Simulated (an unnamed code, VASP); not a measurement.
# SnH5CN2Cl3 in two plane-wave programs, part 2 of 2

Aim: how closely do two programs agree when they are given the same cell, functional and k mesh? The cell is taken from a series of runs on this material, whose earlier steps may have relaxed, scaled, displaced or heated it; both programs get it as it stands.

VASP 6.6.1 and the unnamed code.

So far: The starting structure; VASP: G0W0 gap, PBE.

## Step 3: unnamed code: G0W0 gap, PBE

Level of this step: the unnamed code beside VASP: G0W0 on Kohn-Sham DFT, plane waves, PBE (unnamed code).

The unnamed code runs on its PAW soft_1 files.

The same cell, functional and mesh now go to the unnamed code, which takes its cutoff from its data sets.

input.yaml reads:

```yaml
crystal:
  lattice:
    - [6.10089187, 0.0, 0.0]
    - [0.0, 3.89778291, 4.19542385]
    - [0.0, -3.89778291, 4.19542385]
  atoms:
    - { symbol: Sn, position: [0.5, 0.3819120737, 0.3819120737] }
    - { symbol: H, position: [0.2024175945, 0.7251890982, 0.7251890982] }
    - { symbol: H, position: [0.7975824055, 0.7251890982, 0.7251890982] }
    - { symbol: H, position: [0.3266552575, 0.9140883527, 0.9140883527] }
    - { symbol: H, position: [0.6733447425, 0.9140883527, 0.9140883527] }
    - { symbol: H, position: [0.0, 0.04999706, 0.04999706] }
    - { symbol: C, position: [0.0, 0.9197730623, 0.9197730623] }
    - { symbol: "N", position: [0.1891209835, 0.8463719221, 0.8463719221] }
    - { symbol: "N", position: [0.8108790165, 0.8463719221, 0.8463719221] }
    - { symbol: Cl, position: [0.5, 0.840126518, 0.3497554042] }
    - { symbol: Cl, position: [0.5, 0.3497554042, 0.840126518] }
    - { symbol: Cl, position: [0.0, 0.4139351359, 0.4139351359] }
kpoints:
  mp_grid: { grid: [2, 2, 2] }
hamiltonian:
  xc: pbe
  pseudopotentials: { kind: paw, paw: { folder: soft_1 } }
scf:
  occupations: { method: fixed }
gw:
  n_empty_bands: 728
  ecut_chi: 140
  qp_bands: [v4, c4]
  qp_kpoints: band_edges
  screening: { model: contour_deformation }
```

On the command line:

```console
> dft run input.yaml --threads 2 --pin off --max-ram 92160MiB --backend cuda --events-out ev --progress --plain --runs-dir out --devices 1 --max-vram 13GiB
```

Numbers of over 12 decimals in the logs are rounded to 6 here.

Output:

```text
GPUs: using 1 of 1 available (devices: 1).
Engine: dft, x86_64-unknown-linux-gnu
Pseudopotentials: kind: paw
Pseudopotential: Sn, paw, valence charge 14, recommended cutoff 420 eV (normal), soft_1/Sn.paw
Pseudopotential: H, paw, valence charge 1, recommended cutoff 420 eV (normal), soft_1/H.paw
Pseudopotential: C, paw, valence charge 4, recommended cutoff 420 eV (normal), soft_1/C.paw
Pseudopotential: N, paw, valence charge 5, recommended cutoff 420 eV (normal), soft_1/N.paw
Pseudopotential: Cl, paw, valence charge 7, recommended cutoff 420 eV (normal), soft_1/Cl.paw
Functional definition: PBE
  parameter kappa = 0.804
  parameter beta = 0.066725
  exchange = pbe_x(kappa = kappa, mu = beta*pi^2/3)
  correlation = pbe_c(beta = beta)
device memory: the entry about to start is reckoned to put 1.7 GiB on a device that reports 25.6 GiB free (of which the cap on the GPU budget leaves the run 13.0 GiB)
GPU FFT provider: cuFFT
GPU libraries: cuBLAS 13.8.2, cuFFT 12.4.0, cuSOLVER 12.3.4
Crystal: 12 atoms, lattice volume = 199.534 Å³
Basis set: ecut = 420 eV, 3875 PW (Γ)
Bands: 39, of which v1, the nominal top of the filled ones, is band 27 counted from 1 (26 counted from 0)
Symmetry: 4 space group operations
Space group: Amm2 (ITA 38), of the structure as read, at distance tolerance 5.8e-5 Å
k-points: 6 of 8
Non-local potential: Sn, projectors of the file, l = 0: 2, l = 1: 2, l = 2: 2, l = 3: 1
Non-local potential: H, projectors of the file, l = 0: 2, l = 1: 1
Non-local potential: C, projectors of the file, l = 0: 2, l = 1: 2, l = 2: 1
Non-local potential: N, projectors of the file, l = 0: 2, l = 1: 2, l = 2: 1
Non-local potential: Cl, projectors of the file, l = 0: 2, l = 1: 2, l = 2: 1
PAW form: soft (Blöchl's): semilocal exchange-correlation on the pseudo side does not see the compensation charge
PAW one-centre angular grid: Sn, 590 points (default); XC on 64 Gauss nodes
PAW one-centre angular grid: H, 110 points (default); XC on 64 Gauss nodes
PAW one-centre angular grid: C, 110 points (default); XC on 64 Gauss nodes
PAW one-centre angular grid: N, 110 points (default); XC on 64 Gauss nodes
PAW one-centre angular grid: Cl, 110 points (default); XC on 64 Gauss nodes
Initial density: superposition of atomic densities (chi_scale 0.1, normalization cell), built separately for each of the 2 bonded fragments (scf.initial_density.interfragment_charge_transfer: auto; true builds it for the cell as a whole; a typed value also counts as a typed key of the start: scf.initial_density.chi_scale says what that changes, if anything)
Initial wavefunctions: pseudopotential atomic-orbital guess
GPU buffer pool allocated for 72000 grid points (all kernels)
GPU transforms: local potential and band sums: pruned to the plane-wave sphere, on 45×40×40
Functional: x = pbe(κ = 0.804, μ = 0.219515), c = pbe(β = 0.066725)
SCF iter   1: F=—  HF=-10369.905638 eV  |F-HF|=—  |Δ(HF+E_count)|=         —  Δρ=7.19e-2  dr2=8.96e0  ethr=3.10e-3  ⟨swp⟩=5.0  Hψ=893  notcnv=0  defer=57
preconditioner: auto → Resta (q_TF=auto, 2.194 Å⁻¹)  ε∞=2.8  [insulator: Δε(μ)=1.476 eV  Ē_g=12.333 eV  n_scr=28 (ndim 8)  ℏωp=16.6 eV  f_vac=0.058  ε∞_Penn≈2.8]
SCF iter   2: F=—  HF=-10367.413291 eV  |F-HF|=—  |Δ(HF+E_count)|=    2.49e0  Δρ=3.20e-2  dr2=1.41e0  ethr=3.10e-3  ⟨swp⟩=3.0  Hψ=527  notcnv=0  defer=58
SCF iter   3: F=—  HF=-10367.114677 eV  |F-HF|=—  |Δ(HF+E_count)|=   2.99e-1  Δρ=1.16e-2  dr2=2.32e-1  ethr=2.61e-3  ⟨swp⟩=2.0  Hψ=375  notcnv=0  defer=59
SCF iter   4: F=—  HF=-10367.090127 eV  |F-HF|=—  |Δ(HF+E_count)|=   2.45e-2  Δρ=2.69e-3  dr2=1.59e-2  ethr=4.29e-4  ⟨swp⟩=2.0  Hψ=337  notcnv=0  defer=60
SCF iter   5: F=—  HF=-10367.095489 eV  |F-HF|=—  |Δ(HF+E_count)|=   5.36e-3  Δρ=8.43e-4  dr2=1.79e-3  ethr=2.95e-5  ⟨swp⟩=2.0  Hψ=307  notcnv=0  defer=60
SCF iter   6: F=—  HF=-10367.097128 eV  |F-HF|=—  |Δ(HF+E_count)|=   1.64e-3  Δρ=1.74e-4  dr2=7.99e-5  ethr=3.31e-6  ⟨swp⟩=2.2  Hψ=365  notcnv=0  defer=60
SCF iter   7: F=—  HF=-10367.097151 eV  |F-HF|=—  |Δ(HF+E_count)|=   2.31e-5  Δρ=5.04e-5  dr2=5.70e-6  ethr=1.48e-7  ⟨swp⟩=2.0  Hψ=359  notcnv=0  defer=58
SCF iter   8: F=—  HF=-10367.097159 eV  |F-HF|=—  |Δ(HF+E_count)|=   7.54e-6  Δρ=1.04e-5  dr2=3.16e-7  ethr=1.06e-8  ⟨swp⟩=2.0  Hψ=290  notcnv=0  defer=58
SCF iter   9: F=-10367.097159 eV  HF=-10367.097159 eV  |F-HF|=2.20e-8  |Δ(HF+E_count)|=   4.98e-7  Δρ=2.26e-6  dr2=1.10e-8  ethr=1.85e-10  ⟨swp⟩=14.8  Hψ=1437  notcnv=0
SCF 1 converged in 9 iterations: F = -10367.097159 eV  dr2 = 1.10e-8
  greatest PAW one-centre occupation: 0.993 electrons in one spin orbital (limit 2), on the Sn atom at site 0 (counted from 0), in its partial waves of l = 2
device memory: the entry about to start is reckoned to put 2.2 GiB on a device that reports 25.6 GiB free (of which the cap on the GPU budget leaves the run 13.0 GiB)
NSCF: frozen V_eff on 6 k-points
the band table was solved once the SCF had ended and its energy, with any forces and stress, was formed, with the checks that follow a solve (1029 applications of the Hamiltonian). They found nothing against the state; the energy, forces and stress were not computed again (output.eigenvalues in the input reference)
device memory: the entry about to start is reckoned to put 4.4 GiB on a device that reports 25.6 GiB free (of which the cap on the GPU budget leaves the run 13.0 GiB)
NSCF: frozen V_eff on 6 k-points
G₀W₀ screening: q 1/6
[... further progress lines ...]
device memory: the entry about to start is reckoned to put 0.7 GiB on a device that reports 25.3 GiB free (of which the cap on the GPU budget leaves the run 13.0 GiB)
NSCF: frozen V_eff on 1 k-points
device memory: the entry about to start is reckoned to put 0.7 GiB on a device that reports 25.5 GiB free (of which the cap on the GPU budget leaves the run 13.0 GiB)
NSCF: frozen V_eff on 1 k-points
SCF converged after 9 iterations
Free energy (F): -10367.097159 eV
Harris-Foulkes:  -10367.097159 eV  (|F-HF|=2.20e-8)
Internal energy: -10367.097159 eV  (E = F + TS)
E sigma→0 (E₀):  -10367.097159 eV
Fermi energy:    2.281845 eV
--- Per-component energies (eV) ---
  E_band       = -424.088202
  E_kinetic    = 1037.993841
  E_local      = -3444.086545  (includes V_loc(G=0)·N_el)
  E_nonlocal   = 335.971618
  E_hartree    = 1359.255633
  E_xc         = -654.597251
  E_vxc        = -689.481664  (∫ρ·V_xc dr)
  E_paw        = -6705.748136  (= ΣΔE_a)
  E_vpaw       = -382.993739  (= ΣTr[D̂ρ^β])
  E_aug_tail   = -0.002783  (compensation charges beyond the density's cutoff)
  E_ewald      = -2295.883535
  E_smearing   = -0.000000  (= −TS)
  E_closure    = -0.000000  (closes the sum)
  Σ components = -10367.097159   (vs F -10367.097159, Δ=0.00e0)
--- Band table (eV; the first three rows and the last of 6) ---
  k-point 0: bands = [... 23 lower, -0.1849, 0.1904, 0.4629, 0.6523, 5.2280, 6.1694, 6.6680, 7.3200, ... 8 higher]
  k-point 1: bands = [... 23 lower, 0.2499, 0.2903, 0.5738, 0.8956, 4.9359, 5.2706, 6.2814, 7.0894, ... 8 higher]
  k-point 2: bands = [... 23 lower, 0.2596, 0.3140, 0.5509, 1.7947, 4.4109, 4.4903, 5.4118, 5.8946, ... 8 higher]
  k-point 5: bands = [... 23 lower, 0.0164, 0.4788, 0.7524, 2.2818, 3.8590, 4.3729, 4.4449, 5.4246, ... 8 higher]
--- G₀W₀: contour deformation, 7 samples at zero and on the imaginary axis and 1 off it, 8 q-points, 728 empty bands' worth ---
  eigenvalues of the whole cell's RPA ε∞ on this k-mesh (on a slab, of 1 + 4πα/V) = 5.6301, 6.3097, 6.4459; static W/v taken at q = 0 is 0.163603
  gw.qp_kpoints: band_edges: 6 of 6 stored k-points solved, in 1 pass; an edge of the gap read off the rows below is read off those points alone
  `?` marks the rows in doubt; gw_qp.tsv's column doubts and the gw_qp event give each row's grounds
    ik  band        ε_KS         Σx   Σc(E_QP)       V_xc       Z   E_QP_lin       E_QP  E_QP is
     0    24     -0.1849   -20.4221     3.4381   -15.8207  0.7064    -1.4191    -1.3483  root
     0    25      0.1904   -20.4290     3.1913   -16.1963  0.7042    -0.9037    -0.8512  root
     0    26      0.4629   -20.0213     3.2979   -15.6038  0.7017    -0.7233    -0.6567  root
     0    27      0.6523   -20.3805     3.4493   -15.7728  0.7008    -0.5789    -0.5061  root
     0    28      5.2280    -8.7913    -4.2950   -14.3230  0.7528     6.5340     6.4647  root
     0    29      6.1694    -5.5521    -4.0276   -10.1222  0.7779     6.7211     6.7118  root
     0    30      6.6680    -9.1558    -4.3574   -13.9578  0.7111     7.1217     7.1125  root
     0    31      7.3200    -7.6473    -4.2474   -12.3519  0.7391     7.7863     7.7772  root
     1    24      0.2499   -20.9107     3.1756   -16.6626  0.7138    -0.8754    -0.8226  root
     1    25      0.2903   -19.8661     3.2124   -15.5400  0.7026    -0.8894    -0.8234  root
     1    26      0.5738   -20.1475     3.4409   -15.5432  0.7005    -0.6640    -0.5895  root
     1    27      0.8956   -19.7186     2.2020   -16.5549  0.7239    -0.1075    -0.0661  root
     1    28      4.9359    -8.2712    -3.9613   -12.7116  0.7539     5.4228     5.4151  root
     1    29      5.2706    -8.9426    -4.3704   -14.5620  0.7506     6.5922     6.5196  root
     1    30      6.2814    -8.8360    -4.1556   -13.4142  0.7232     6.7109     6.7040  root
     1    31      7.0894    -6.7550    -4.3056   -11.7904  0.7608     7.8386     7.8192  root
     2    24      0.2596   -19.5927     3.3411   -15.1196  0.6997    -0.9431    -0.8725  root
     2    25      0.3140   -21.4157     3.1197   -17.2178  0.7229    -0.8149    -0.7642  root
     2    26      0.5509   -20.0367     3.4212   -15.4564  0.7007    -0.6823    -0.6082  root
     2    27      1.7947   -19.6141     1.6037   -17.1351  0.7352     0.8897     0.9195  root
     2    28      4.4109    -7.7072    -3.8473   -11.9440  0.7608     4.8050     4.8003  root
     2    29      4.4903    -7.4684    -3.8955   -11.8444  0.7602     4.9782     4.9709  root
     2    30      5.4118    -9.1373    -4.4442   -14.8337  0.7472     6.7380     6.6641  root
     2    31      5.8946    -8.6756    -3.9618   -13.0383  0.7340     6.3006     6.2955  root
[...]
4    31      6.9259    -8.5255    -4.2148   -13.2468  0.7373     7.4422     7.4322  root
     5    24      0.0164   -20.8404     3.2877   -16.4263  0.7125    -1.1715    -1.1101  root
     5    25      0.4788   -20.1637     3.2968   -15.7413  0.7039    -0.7127    -0.6468  root
     5    26      0.7524   -20.6302     3.3931   -16.0870  0.7040    -0.4667    -0.3976  root
     5    27      2.2818   -19.1792     1.3697   -16.9535  0.7396     1.4003     1.4258  root
     5    28      3.8590    -6.9884    -3.6817   -10.9947  0.7644     4.1867     4.1836  root
     5    29      4.3729    -7.8424    -3.8715   -12.1159  0.7615     4.7799     4.7749  root
     5    30      4.4449    -7.2989    -3.8441   -11.5231  0.7611     4.8294     4.8249  root
     5    31      5.4246    -9.3364    -4.5269   -15.2371  0.7471     6.9001     6.7985  root ?
```

Elapsed: 23 s, on 1 × NVIDIA H100 80GB HBM3 (shared by up to 6 runs) with 2 threads of AMD EPYC 7R13 (Zen 3), shared host; peak memory 1.9 GiB.

## Step 4: Comparison

Known differences besides the potentials themselves: fixed occupations in the unnamed code, narrow Gaussian smearing in VASP; the cutoff is 420 eV in the unnamed code and 450 eV in VASP; VASP leaves aspherical gradient terms in its spheres out (LASPH is not set), the unnamed code keeps them; the unnamed code integrates over frequency by contour deformation, VASP on a grid of NOMEGA points; the unnamed code's G0W0 levels solve the quasiparticle equation, VASP's are linearised. Total energies have different zeros and are not compared.

Both answers:

| quantity | unnamed code | VASP | difference |
| --- | --- | --- | --- |
| G0W0 gap on the mesh (eV) | 2.76 | 2.80 | -0.04 |
| Kohn-Sham gap under it (eV) | 1.58 | 1.58 | 0.00 |

## Step 5: Outcome

* difference in G0W0 gap on the mesh (G0W0 gap, PBE): -0.045 eV

**Reading.** The difference in G0W0 gap on the mesh is -0.045 eV (G0W0 gap, PBE). Such differences can come from data sets, numerical settings and the points named under the comparisons, not from the functional's error against experiment.

[Lines on the potential files, build, host, timing and source positions are cut from VASP's logs without a mark.]

[Logs are printed without paths, hosts, clocks, repeated set-up lines and the standing remarks that a program may print on its own settings, such as how far it seeks lower states.]

[Hosts, paths, dates, database ids (printed as entryN), source tags and the programs' standing remarks are cut or masked in the printed files.]
